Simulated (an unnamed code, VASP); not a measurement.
## Cross-check of SnTeSe between VASP and the unnamed code

One calculation is typed for both programs; each brings its own data sets. How far apart do they land? The cell is taken from a series of runs on this material, whose earlier steps may have relaxed, scaled, displaced or heated it; both programs get it as it stands.

Main program and level: unnamed code; plane waves, with VASP 6.6.1 beside it; PBE.

## 1. The starting structure

The cell holds 3 atoms: 1 Sn, 1 Se and 1 Te. Its edges and angles: a = 3.953 Å, b = 3.983 Å, c = 30.000 Å, α = 90.0°, β = 90.0°, γ = 119.8°. Vacuum lies along c.

Structure file:

```
Sn Se Te
1.0
     3.95269    0.00000    0.00000
    -1.97634    3.45770    0.00000
     0.00000    0.00000   30.00000
Sn Se Te
1 1 1
Direct
  0.99937 0.99875 0.33537
  0.33276 0.66552 0.38757
  0.66787 0.33573 0.27373
```

## 2. VASP: zone-centre phonons, PBE

Second derivatives magnify differences that forces hide, and they need a tight electronic threshold.

Lines of VASP's logs that name or quote its potential files are left out.

File INCAR:

```
SYSTEM = SnTeSe
PREC = Accurate
ENCUT = 500
EDIFF = 1E-08
NELM = 120
ISMEAR = 1
SIGMA = 0.2
LREAL = .FALSE.
ALGO = Normal
GGA = PE
NBANDS = 19
LORBIT = 11
LWAVE = .FALSE.
LCHARG = .FALSE.
ISIF = 2
LDIPOL = .TRUE.
IDIPOL = 3
DIPOL = 0.5 0.5 0.332
LVHAR = .TRUE.
IBRION = 8
LASPH = .TRUE.
GGA_COMPAT = .FALSE.
NELMDL = -8
KPAR = 2
```

File POSCAR:

```
SnTeSe
1.0
    3.9526861559      0.0000000000      0.0000000000
   -1.9763430779      3.4577036608      0.0000000000
    0.0000000000      0.0000000000     30.0000000000
Sn Se Te
1 1 1
Direct
    0.9993735213      0.9987470426      0.3353700856
    0.3327590701      0.6655181401      0.3875668204
    0.6678674086      0.3357348172      0.2737297605
```

File KPOINTS:

```
Automatic mesh
0
Gamma
12 12 1
0 0 0
```

PAW data sets: Sn_d, Se and Te (PBE family, release 64).

Run with:

```
$ mpirun -np 2 vasp_std
```

Numbers of over 12 decimals in the logs are rounded to 6 here.

Output:

```text
[banner, memory and clock lines left out]
running    2 mpi-ranks, on    1 nodes
 distrk:  each k-point on    1 cores,    2 groups
 distr:  one band on    1 cores,    1 groups

 POSCAR found type information on POSCAR SnSeTe
 POSCAR found :  3 types and       3 ions
 LDA part: xc-table for (Slater+PW92), standard interpolation
 POSCAR, INCAR and KPOINTS ok, starting setup
 FFT: planning ... GRIDC
 FFT: planning ... GRID_SOFT
 FFT: planning ... GRID
 WAVECAR not read
 entering main loop
       N       E                     dE             d eps       ncg     rms          rms(c)
DAV:   1     0.165234182842E+03    0.16523E+03   -0.99635E+03  1978   0.970E+02
DAV:   2     0.697772782270E+01   -0.15826E+03   -0.15489E+03  2174   0.209E+02
DAV:   3    -0.106613327349E+02   -0.17639E+02   -0.17546E+02  2126   0.812E+01
DAV:   4    -0.111829333537E+02   -0.52160E+00   -0.52070E+00  2270   0.167E+01
DAV:   5    -0.111952760283E+02   -0.12343E-01   -0.12342E-01  2417   0.238E+00
DAV:   6    -0.111954054958E+02   -0.12947E-03   -0.12947E-03  2361   0.225E-01
DAV:   7    -0.111954109813E+02   -0.54854E-05   -0.54854E-05  2467   0.409E-02
DAV:   8    -0.111954110674E+02   -0.86098E-07   -0.85985E-07  2374   0.516E-03    0.581E+00
DAV:   9    -0.110228868731E+02    0.17252E+00   -0.60403E-01  2151   0.618E+00    0.350E+00
DAV:  10    -0.110249875878E+02   -0.21007E-02   -0.40890E-01  1904   0.355E+00    0.955E-01
DAV:  11    -0.110109370156E+02    0.14051E-01   -0.15801E-01  1916   0.180E+00    0.330E-01
DAV:  12    -0.110096803294E+02    0.12567E-02   -0.82176E-03  1920   0.710E-01    0.219E-01
DAV:  13    -0.110096983443E+02   -0.18015E-04   -0.28611E-03  2031   0.238E-01    0.104E-01
DAV:  14    -0.110096412329E+02    0.57111E-04   -0.12184E-03  2105   0.163E-01    0.411E-02
[...]
DAV:  24    -0.110098800473E+02   -0.26318E-05   -0.37168E-08  1791   0.637E-04    0.527E-04
DAV:  25    -0.110098812633E+02   -0.12160E-05   -0.27394E-08  1778   0.493E-04    0.229E-04
DAV:  26    -0.110098822415E+02   -0.97815E-06   -0.75465E-09  1691   0.267E-04    0.153E-04
DAV:  27    -0.110098825266E+02   -0.28508E-06   -0.12450E-09  1728   0.168E-04    0.210E-04
DAV:  28    -0.110098827321E+02   -0.20555E-06   -0.77340E-10  1722   0.137E-04    0.113E-04
DAV:  29    -0.110098828082E+02   -0.76101E-07    0.55227E-10  1778   0.125E-04    0.732E-05
DAV:  30    -0.110098828280E+02   -0.19784E-07    0.11630E-09  1707   0.458E-05    0.381E-05
DAV:  31    -0.110098828328E+02   -0.48240E-08    0.12698E-09  1354   0.196E-05
   1 F= -.11009883E+02 E0= -.11009545E+02  d E =-.101395E-02
 Linear response reoptimize wavefunctions to high precision
DAV:   1    -0.110098828371E+02   -0.43201E-08    0.12575E-09  1584   0.196E-05
DAV:   2    -0.110098828371E+02    0.36380E-10    0.12825E-09  1337   0.761E-06
DAV:   3    -0.110098828371E+02   -0.14552E-10    0.12716E-09  1129   0.365E-06
 Linear response DOF=           9
 Linear response progress:
  Degree of freedom:   1/  9
       N       E                     dE             d eps       ncg     rms          rms(c)
RMM:   1    -0.209623234147E+00   -0.20962E+00    0.64244E-01  3327   0.127E+01
RMM:   2    -0.215086259204E+00   -0.54630E-02   -0.14305E-02  5096   0.874E-01    0.761E-02
RMM:   3    -0.215007221603E+00    0.79038E-04   -0.12216E-03  5586   0.240E-01    0.398E-02
RMM:   4    -0.214794977307E+00    0.21224E-03   -0.11859E-04  5707   0.762E-02    0.195E-02
RMM:   5    -0.214678872117E+00    0.11611E-03   -0.20261E-05  5522   0.318E-02    0.489E-03
RMM:   6    -0.214678810042E+00    0.62075E-07   -0.31409E-06  6250   0.121E-02    0.264E-03
RMM:   7    -0.214686900263E+00   -0.80902E-05   -0.68687E-07  5971   0.475E-03    0.251E-04
RMM:   8    -0.214686623106E+00    0.27716E-06   -0.19908E-07  6337   0.197E-03    0.255E-04
RMM:   9    -0.214688074292E+00   -0.14512E-05   -0.95043E-08  6140   0.888E-04    0.299E-05
RMM:  10    -0.214688175156E+00   -0.10086E-06   -0.83479E-08  6510   0.405E-04    0.219E-05
RMM:  11    -0.214688107359E+00    0.67797E-07   -0.82125E-09  6312   0.203E-04    0.134E-05
RMM:  12    -0.214688080874E+00    0.26485E-07    0.20873E-08  6361   0.102E-04    0.452E-06
[...]
Degree of freedom:   4/  9
       N       E                     dE             d eps       ncg     rms          rms(c)
RMM:   1    -0.802227698567E-01   -0.80223E-01    0.81253E-02  6413   0.137E+00
RMM:   2    -0.793901371781E-01    0.83263E-03   -0.28288E-03  4757   0.275E-01    0.829E-02
RMM:   3    -0.795819455472E-01   -0.19181E-03   -0.18643E-04  5380   0.784E-02    0.437E-02
RMM:   4    -0.798540544346E-01   -0.27211E-03   -0.52113E-05  5444   0.419E-02    0.704E-03
RMM:   5    -0.798795210043E-01   -0.25467E-04   -0.47381E-06  5914   0.130E-02    0.355E-03
RMM:   6    -0.798736876401E-01    0.58334E-05   -0.36290E-07  5746   0.341E-03    0.108E-03
RMM:   7    -0.798785054961E-01   -0.48179E-05    0.14534E-08  5789   0.117E-03    0.403E-04
RMM:   8    -0.798794415400E-01   -0.93604E-06    0.23860E-07  5970   0.426E-04    0.124E-04
RMM:   9    -0.798796922680E-01   -0.25073E-06    0.38122E-07  5912   0.160E-04    0.391E-05
RMM:  10    -0.798795766919E-01    0.11558E-06    0.22955E-07  5836   0.801E-05    0.865E-06
RMM:  11    -0.798795820719E-01   -0.53800E-08   -0.85398E-08  6409   0.263E-05    0.581E-06
[...]
RMM:   5    -0.104201937044E+00   -0.19430E-04   -0.12387E-04  2999   0.480E-02    0.202E-02
RMM:   6    -0.104310504524E+00   -0.10857E-03   -0.11995E-05  3392   0.172E-02    0.108E-02
RMM:   7    -0.104413263468E+00   -0.10276E-03   -0.92538E-06  3310   0.112E-02    0.251E-03
RMM:   8    -0.104419742765E+00   -0.64793E-05   -0.68449E-07  3303   0.332E-03    0.179E-03
RMM:   9    -0.104473933200E+00   -0.54190E-04   -0.19495E-06  3192   0.393E-03    0.104E-03
RMM:  10    -0.104488326536E+00   -0.14393E-04   -0.57743E-07  2996   0.180E-03    0.537E-04
RMM:  11    -0.104502422816E+00   -0.14096E-04   -0.10503E-06  2992   0.201E-03    0.327E-04
RMM:  12    -0.104501931162E+00    0.49165E-06   -0.29318E-07  3383   0.732E-04    0.192E-04
RMM:  13    -0.104502494405E+00   -0.56324E-06   -0.44881E-07  3159   0.901E-04    0.910E-05
RMM:  14    -0.104501425983E+00    0.10684E-05    0.27442E-07  3269   0.279E-04    0.766E-05
RMM:  15    -0.104500170190E+00    0.12558E-05   -0.14087E-07  3235   0.346E-04    0.698E-05
RMM:  16    -0.104499598403E+00    0.57179E-06    0.76248E-08  3448   0.101E-04    0.211E-05
RMM:  17    -0.104499061060E+00    0.53734E-06   -0.59133E-09  3204   0.836E-05    0.129E-05
RMM:  18    -0.104498962043E+00    0.99017E-07    0.35530E-08  3317   0.403E-05    0.544E-06
RMM:  19    -0.104498967479E+00   -0.54358E-08    0.49576E-09  3295   0.193E-05    0.256E-06
 first order change of Fermi-energy  -0.59244E+00
 force on displaced ion       2 direction 3 :   0.000   0.084  -8.636
 Linear response progress:
  Degree of freedom:   7/  9
       N       E                     dE             d eps       ncg     rms          rms(c)
RMM:   1    -0.433485200570E-01   -0.43349E-01    0.29780E-02  6326   0.881E-01
RMM:   2    -0.430842829742E-01    0.26424E-03   -0.20044E-03  4976   0.235E-01    0.574E-02
RMM:   3    -0.432035707996E-01   -0.11929E-03   -0.14028E-04  5490   0.693E-02    0.396E-02
RMM:   4    -0.433150636136E-01   -0.11149E-03   -0.16487E-05  5588   0.263E-02    0.140E-02
RMM:   5    -0.433739334941E-01   -0.58870E-04   -0.23386E-06  5634   0.107E-02    0.267E-03
RMM:   6    -0.433741470559E-01   -0.21356E-06   -0.33663E-07  5647   0.379E-03    0.438E-04
RMM:   7    -0.433754786634E-01   -0.13316E-05   -0.32602E-08  5817   0.105E-03    0.221E-04
RMM:   8    -0.433759607137E-01   -0.48205E-06   -0.29451E-08  5784   0.359E-04    0.636E-05
RMM:   9    -0.433760481237E-01   -0.87410E-07    0.58709E-08  6171   0.125E-04    0.343E-05
RMM:  10    -0.433760431183E-01    0.50054E-08    0.65550E-08  5876   0.437E-05    0.125E-05
 first order change of Fermi-energy  -0.14158E-04
 force on displaced ion       3 direction 1 :  -1.751   0.001  -0.001
 Linear response progress:
  Degree of freedom:   8/  9
       N       E                     dE             d eps       ncg     rms          rms(c)
RMM:   1    -0.435590101523E-01   -0.43559E-01    0.30634E-02  3668   0.886E-01
RMM:   2    -0.432880912066E-01    0.27092E-03   -0.19997E-03  2895   0.234E-01    0.587E-02
RMM:   3    -0.434036973832E-01   -0.11561E-03   -0.13350E-04  3180   0.686E-02    0.399E-02
RMM:   4    -0.435230945142E-01   -0.11940E-03   -0.18167E-05  3229   0.277E-02    0.125E-02
RMM:   5    -0.435728102872E-01   -0.49716E-04   -0.19315E-06  3367   0.985E-03    0.295E-03
RMM:   6    -0.435741655255E-01   -0.13552E-05   -0.26510E-07  3273   0.340E-03    0.795E-04
RMM:   7    -0.435748122400E-01   -0.64671E-06   -0.31518E-08  3341   0.112E-03    0.318E-04
RMM:   8    -0.435754366309E-01   -0.62439E-06   -0.26673E-08  3169   0.412E-04    0.120E-04
RMM:   9    -0.435759148986E-01   -0.47827E-06    0.14269E-07  3399   0.212E-04    0.245E-05
RMM:  10    -0.435758891620E-01    0.25737E-07    0.17169E-07  3519   0.674E-05    0.106E-05
RMM:  11    -0.435759078370E-01   -0.18675E-07   -0.56497E-08  3341   0.295E-05    0.451E-06
RMM:  12    -0.435759298835E-01   -0.22047E-07    0.73280E-09  3637   0.103E-05    0.242E-06
RMM:  13    -0.435759341016E-01   -0.42181E-08    0.15671E-08  3175   0.402E-06    0.771E-07
 first order change of Fermi-energy   0.36188E-01
 force on displaced ion       3 direction 2 :  -0.000  -1.894   0.013
 Linear response progress:
  Degree of freedom:   9/  9
       N       E                     dE             d eps       ncg     rms          rms(c)
RMM:   1    -0.815266413231E-01   -0.81527E-01    0.44959E-02  3670   0.139E+00
RMM:   2    -0.717751366963E-01    0.97515E-02   -0.85559E-03  3289   0.435E-01    0.196E-01
RMM:   3    -0.712237732436E-01    0.55136E-03   -0.57394E-03  3223   0.285E-01    0.168E-01
RMM:   4    -0.692094041815E-01    0.20144E-02   -0.71011E-04  2926   0.120E-01    0.589E-02
RMM:   5    -0.692221482238E-01   -0.12744E-04   -0.14774E-04  3160   0.529E-02    0.237E-02
RMM:   6    -0.692884592664E-01   -0.66311E-04   -0.10720E-05  3387   0.169E-02    0.135E-02
RMM:   7    -0.693891217212E-01   -0.10066E-03   -0.63977E-06  3054   0.106E-02    0.257E-03
RMM:   8    -0.694002326578E-01   -0.11111E-04   -0.12142E-06  3386   0.430E-03    0.168E-03
RMM:   9    -0.694501248416E-01   -0.49892E-04   -0.14731E-06  3096   0.357E-03    0.892E-04
RMM:  10    -0.694654246187E-01   -0.15300E-04   -0.60350E-07  3205   0.167E-03    0.595E-04
RMM:  11    -0.694797911901E-01   -0.14367E-04   -0.76535E-07  2980   0.199E-03    0.245E-04
RMM:  12    -0.694804670381E-01   -0.67585E-06    0.38817E-07  3443   0.685E-04    0.208E-04
RMM:  13    -0.694809442234E-01   -0.47719E-06   -0.68915E-07  3115   0.891E-04    0.778E-05
RMM:  14    -0.694802891007E-01    0.65512E-06   -0.78059E-08  3482   0.332E-04    0.603E-05
[...]
RMM:  18    -0.694775991131E-01    0.96891E-07    0.28683E-08  3299   0.400E-05    0.680E-06
RMM:  19    -0.694774936481E-01    0.10546E-06    0.86154E-10  3306   0.268E-05    0.240E-06
RMM:  20    -0.694775288565E-01   -0.35208E-07    0.88397E-09  3370   0.663E-06    0.165E-06
RMM:  21    -0.694776144236E-01   -0.85567E-07    0.67990E-09  2877   0.952E-06    0.129E-06
RMM:  22    -0.694776515972E-01   -0.37174E-07   -0.27879E-09  2977   0.324E-06    0.106E-06
RMM:  23    -0.694777465068E-01   -0.94910E-07   -0.66013E-10  2968   0.389E-06    0.445E-07
RMM:  24    -0.694777624729E-01   -0.15966E-07   -0.65256E-10  2020   0.169E-06    0.225E-07
RMM:  25    -0.694777768136E-01   -0.14341E-07   -0.16006E-10  2252   0.183E-06    0.829E-08
 first order change of Fermi-energy  -0.12004E+01
 force on displaced ion       3 direction 3 :   0.000   0.013  -6.105
 Linear response finished
```

OUTCAR, selected parts (step 2):

```text
ion  position               nearest neighbor table
   1  0.999  0.999  0.335-   2 2.77   2 2.77   2 2.79   3 2.95   3 2.95   3 2.95
   2  0.333  0.666  0.388-   1 2.77   1 2.77   1 2.79
   3  0.668  0.336  0.274-   1 2.95   1 2.95   1 2.95

  LATTYP: Found a base centered orthorhombic cell.
 ALAT       =     3.9526861559
 B/A-ratio  =     1.7495462703
 C/A-ratio  =     7.5897753621

 Subroutine GETGRP returns: Found  2 space group operations
 (whereof  2 operations were pure point group operations)

The static configuration has the point symmetry C_1h.

 Found     43 irreducible k-points:

   k-points           NKPTS =     43   k-points in BZ     NKDIM =     43   number of bands    NBANDS=     19

   dimension x,y,z NGX =    30 NGY =   30 NGZ =  224
   dimension x,y,z NGXF=    60 NGYF=   60 NGZF=  448

   ENCUT  =  500.0 eV  36.75 Ry    6.06 a.u.   7.21  7.26 54.70*2*pi/ulx,y,z

   NELECT =      26.0000    total number of electrons

 k-points in reciprocal lattice and weights: Automatic mesh
   0.00000000  0.00000000  0.00000000       0.007
   0.08333333  0.00000000  0.00000000       0.028
   0.16666667  0.00000000  0.00000000       0.028
   0.25000000 -0.00000000  0.00000000       0.028
   0.33333333  0.00000000  0.00000000       0.028
   0.41666667  0.00000000  0.00000000       0.028
   0.50000000 -0.00000000  0.00000000       0.014
   0.00000000  0.08333333  0.00000000       0.014
   0.08333333  0.08333333  0.00000000       0.028
[...]
0.16666667  0.41666667  0.00000000       0.014
   0.00000000  0.50000000  0.00000000       0.007

 dipolmoment           0.000000      0.000000      0.027602 electrons x Angstroem

 average (electrostatic) potential at core
       1-110.2378       2 -61.0712       3 -96.9541

  Total        0.3298459      0.1861111      0.0305655      0.0000000     -0.0013548     -0.0000000
  in kB        1.2889034      0.7272462      0.1194374      0.0000000     -0.0052939     -0.0000000
  external PRESSURE =       0.7118623 kB  Pullay stress =       0.0000000 kB

  energy-cutoff  :      500.00
  volume of cell :      410.02
      direct lattice vectors                 reciprocal lattice vectors
     3.952686156  0.000000000  0.000000000     0.252992512  0.144604642  0.000000000
    -1.976343078  3.457703661  0.000000000     0.000000000  0.289209284  0.000000000
     0.000000000  0.000000000 30.000000000     0.000000000  0.000000000  0.033333333

 POSITION                                       TOTAL-FORCE (eV/Angst)
 -----------------------------------------------------------------------------------
      1.97634      3.45337     10.06110         0.000000      0.000594     -0.004511
      0.00000      2.30116     11.62700        -0.000000     -0.000632      0.014808
      1.97634      1.16087      8.21189         0.000000      0.000038     -0.010297
 -----------------------------------------------------------------------------------
    total drift:                               -0.000000     -0.000250     -0.001153

 Eigenvectors and eigenvalues of the dynamical matrix
 ----------------------------------------------------

   1 f  =    6.127667 THz    38.501267 2PiTHz  204.396971 cm-1    25.341983 meV
             X         Y         Z           dx          dy          dz
      1.976343  3.453371 10.061103     0.000000    0.011856   -0.554973
      0.000000  2.301165 11.627005    -0.000000   -0.013848    0.813742
      1.976343  1.160872  8.211893    -0.000000   -0.000563    0.171744

   2 f  =    3.795480 THz    23.847702 2PiTHz  126.603571 cm-1    15.696835 meV
             X         Y         Z           dx          dy          dz
      1.976343  3.453371 10.061103    -0.000000   -0.018164    0.299640
      0.000000  2.301165 11.627005     0.000000    0.013328    0.388675
      1.976343  1.160872  8.211893     0.000000    0.006727   -0.870974

   3 f  =    3.573886 THz    22.455389 2PiTHz  119.212011 cm-1    14.780399 meV
             X         Y         Z           dx          dy          dz
      1.976343  3.453371 10.061103    -0.714304   -0.000000   -0.000000
      0.000000  2.301165 11.627005     0.683515    0.000000    0.000000
      1.976343  1.160872  8.211893     0.150257    0.000000    0.000000

   4 f  =    3.478134 THz    21.853761 2PiTHz  116.018066 cm-1    14.384400 meV
             X         Y         Z           dx          dy          dz
      1.976343  3.453371 10.061103    -0.000000    0.720066    0.011850
      0.000000  2.301165 11.627005     0.000000   -0.672279   -0.008419
      1.976343  1.160872  8.211893     0.000000   -0.169242   -0.026291

   5 f  =    2.376876 THz    14.934353 2PiTHz   79.284054 cm-1     9.829966 meV
             X         Y         Z           dx          dy          dz
      1.976343  3.453371 10.061103    -0.000000   -0.337034   -0.000561
      0.000000  2.301165 11.627005    -0.000000   -0.552865   -0.004801
      1.976343  1.160872  8.211893     0.000000    0.762050    0.002119

   6 f  =    2.289413 THz    14.384807 2PiTHz   76.366601 cm-1     9.468247 meV
             X         Y         Z           dx          dy          dz
      1.976343  3.453371 10.061103     0.354134   -0.000000   -0.000000
      0.000000  2.301165 11.627005     0.538212   -0.000000   -0.000000
      1.976343  1.160872  8.211893    -0.764799    0.000000    0.000000

   7 f/i=    0.002320 THz     0.014574 2PiTHz    0.077372 cm-1     0.009593 meV
             X         Y         Z           dx          dy          dz
      1.976343  3.453371 10.061103     0.603622   -0.000000   -0.000000
      0.000000  2.301165 11.627005     0.493088   -0.000000   -0.000000
      1.976343  1.160872  8.211893     0.626503   -0.000000   -0.000000

   8 f/i=    0.008346 THz     0.052440 2PiTHz    0.278395 cm-1     0.034517 meV
             X         Y         Z           dx          dy          dz
      1.976343  3.453371 10.061103     0.000000    0.606154   -0.000284
      0.000000  2.301165 11.627005     0.000000    0.491921   -0.000128
      1.976343  1.160872  8.211893     0.000000    0.624973   -0.000442

   9 f/i=    1.288371 THz     8.095075 2PiTHz   42.975438 cm-1     5.328273 meV
             X         Y         Z           dx          dy          dz
      1.976343  3.453371 10.061103     0.000000    0.004476    0.775938
      0.000000  2.301165 11.627005    -0.000000   -0.005004    0.432044
      1.976343  1.160872  8.211893     0.000000    0.000364    0.459579

 ELASTIC MODULI CONTR FROM IONIC RELAXATION (kBar)
 Direction    XX          YY          ZZ          XY          YZ          ZX
 --------------------------------------------------------------------------------
 XX         -53.6199    -31.8324    -71.8142     -0.0000     11.2286      0.0000
 YY         -31.8324    -53.2403    -71.6224     -0.0000    -11.0148     -0.0000
 ZZ         -71.8142    -71.6224   -150.8150     -0.0000      0.1794      0.0000
 XY          -0.0000     -0.0000     -0.0000     -2.5281     -0.0000      6.3367
 YZ          11.2286    -11.0148      0.1794     -0.0000    -25.2168     -0.0000
 ZX           0.0000     -0.0000      0.0000      6.3367     -0.0000    -66.0152
 --------------------------------------------------------------------------------

 vacuum level on the upper side and lower side of the slab         2.414         2.048
```

Energies printed during the response cycles are not total energies of the cell.

## Going back: the dipole correction in a response run

The input of VASP's phonon run in step 2 combines linear response (IBRION = 8) with the dipole correction (LDIPOL). VASP doesn't warn of that, but in this version the combination can spoil the modes that move atoms along the normal. The modes show it: a free slab can be moved in any direction at no cost, so three of them must be zero, yet only two lie within 10 cm⁻¹ of zero.

The rerun leaves the dipole correction out. Changes to INCAR:

```diff
-LDIPOL = .TRUE.
-IDIPOL = 3
-DIPOL = 0.5 0.5 0.332
-LVHAR = .TRUE.
-KPAR = 2
+KPAR = 8
```

KPAR shares the k points among the ranks. The runs side by side:

| run | LDIPOL |
| --- | --- |
| first run | on |
| rerun | off |
| finite displacements | on |

The modes in cm⁻¹, with imaginary ones negative and each column sorted, so that a row need not be the same vibration throughout:

| no. | first run | rerun | finite displacements |
| --- | --- | --- | --- |
| 1 | -43.0 | -0.3 | -0.1 |
| 2 | -0.3 | -0.1 | 0.0 |
| 3 | -0.1 | -0.1 | 0.0 |
| 4 | 76.4 | 76.4 | 76.2 |
| 5 | 79.3 | 79.3 | 79.2 |
| 6 | 116.0 | 116.0 | 116.1 |
| 7 | 119.2 | 119.2 | 119.1 |
| 8 | 126.6 | 131.0 | 131.0 |
| 9 | 204.4 | 209.7 | 209.8 |

Finite displacements (IBRION = 6) are an independent check, and do work with the dipole correction. Row by row, the rerun and that check differ by at most 0.2 cm⁻¹. The first run was on 2 MPI ranks of AMD EPYC 9R45 (Zen 5), shared host. The new runs used another build of VASP 6.6.1, on 8 MPI ranks of AMD EPYC (Zen 3) in a virtual machine, shared host.

Row by row, the first run and the rerun differ most at no. 1 (-43.0 against -0.3 cm⁻¹) and no. 9 (204.4 against 209.7 cm⁻¹). The new values replace the first ones. The other numbers above are still those of the first settings.

(Continued in part 2 of 2.)

[Lines on the potential files, build, host, timing and source positions are cut from VASP's logs without a mark.]

[Logs are printed without paths, hosts, clocks, repeated set-up lines and the standing remarks that a program may print on its own settings, such as how far it seeks lower states.]

[Hosts, paths, dates, database ids (printed as entryN), source tags and the programs' standing remarks are cut or masked in the printed files.]

[VASP runs that did not converge can be left out without a line of their own.]
